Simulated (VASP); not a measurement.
Mn:

```xyz
4
Lattice="2.4529 0.0000 0.0000 -1.2264 2.1243 0.0000 0.0000 0.0000 8.1276" Properties=species:S:1:pos:R:3 pbc="T T T"
Mn    0.0000    1.4162    1.0791
Mn    1.2264    0.7081    5.1429
Mn    0.0000    1.4162    2.9847
Mn    1.2264    0.7081    7.0485
```

This isn't the form of Mn at room conditions, which is a 58-atom cubic cell.

- Program: VASP 6.6.1
- Task: relaxation of cell and atoms
- Functional: LDA
- Potentials or basis: VASP PAW LDA potentials, release 64 (Mn_pv)
- Cutoff: 600 eV
- k mesh: 18 × 18 × 6
- Occupations: gaussian, width 0.1 eV
- Spin: no spin polarisation

At the start: pressure 3.5 GPa; volume 10.59 Å³/atom.

Where does the relaxation end?

Over 11 steps the energy falls by 9.6 meV/atom and the volume is 10.58 Å³/atom (-0.1 %); space group P6_3/mmc (No. 194, to 0.1 Å) before and after.

The path:
```
step  energy change (eV)  largest force (eV/Å)  pressure (GPa)  volume (Å³)
   1              0.0000                0.8038            3.50        42.35
   2              0.0797                0.5179          -11.48        43.77
   3             -0.0329                0.0827           -2.48        42.80
   4             -0.0331                0.1178           -2.10        42.77
   5             -0.0331                0.1276           -2.03        42.76
   6             -0.0369                0.0623            1.52        42.12
   7             -0.0374                0.0790            0.55        42.29
   8             -0.0383                0.0236           -0.23        42.33
   9             -0.0383                0.0100           -0.16        42.33
  10             -0.0383                0.0047            0.25        42.28
  11             -0.0383                0.0024            0.06        42.30
```

Final structure:
```
Mn
1.0
     2.44534    0.00000    0.00000
    -1.22267    2.11773    0.00000
     0.00000    0.00000    8.16856
Mn
4
Direct
  0.33333 0.66667 0.13010
  0.66667 0.33333 0.63010
  0.33333 0.66667 0.36990
  0.66667 0.33333 0.86990
```

Caveat: the highest band isn't always empty, so the run may have too few bands; atoms lie so close that the PAW spheres overlap strongly, which falsifies energies and pressures; the run has no spin polarisation.

The LDA cell relaxation behind this (4 atoms in its input) needed 32 min (wall time) on one MPI rank of Intel Xeon 8259CL. The command was `mpirun -np 1 vasp_std > vasp.out`. The host was shared with other jobs.

Refining the calculation:

The output of the VASP run above holds a warning:

```
Your highest band is occupied at some k-points! Unless you are
performing a calculation for an insulator or semiconductor, without
unoccupied bands, you have included TOO FEW BANDS!! Please increase
the parameter NBANDS in file INCAR to ensure that the highest band
is unoccupied at all k-points. It is always recommended to include
a few unoccupied bands to accelerate the convergence of
molecular-dynamics runs (even for insulators or semiconductors),
since the presence of unoccupied bands improves wavefunction
prediction and helps to suppress 'band-crossings'.
```

With 31 bands the highest one wasn't always empty. A run without an empty band can't tell whether further states should be occupied, and if they should, its results are off.

The run was repeated with this line in the INCAR, and nothing else changed:

```
NBANDS = 44
```

The warning no longer appears.

|  | first run | second run |
| --- | --- | --- |
| relaxed volume per atom (Å³) | 10.58 | 10.57 |
| relaxed length of the first cell vector (Å) | 2.445 | 2.445 |
| relaxed length of the third cell vector (Å) | 8.169 | 8.169 |

Here the values hardly move, which could only be known by checking.

Both runs used VASP 6.6.1, the later one in a build with local bug fixes. The second took 14 min on one core of an Intel Xeon 6975P-C, on a shared host.
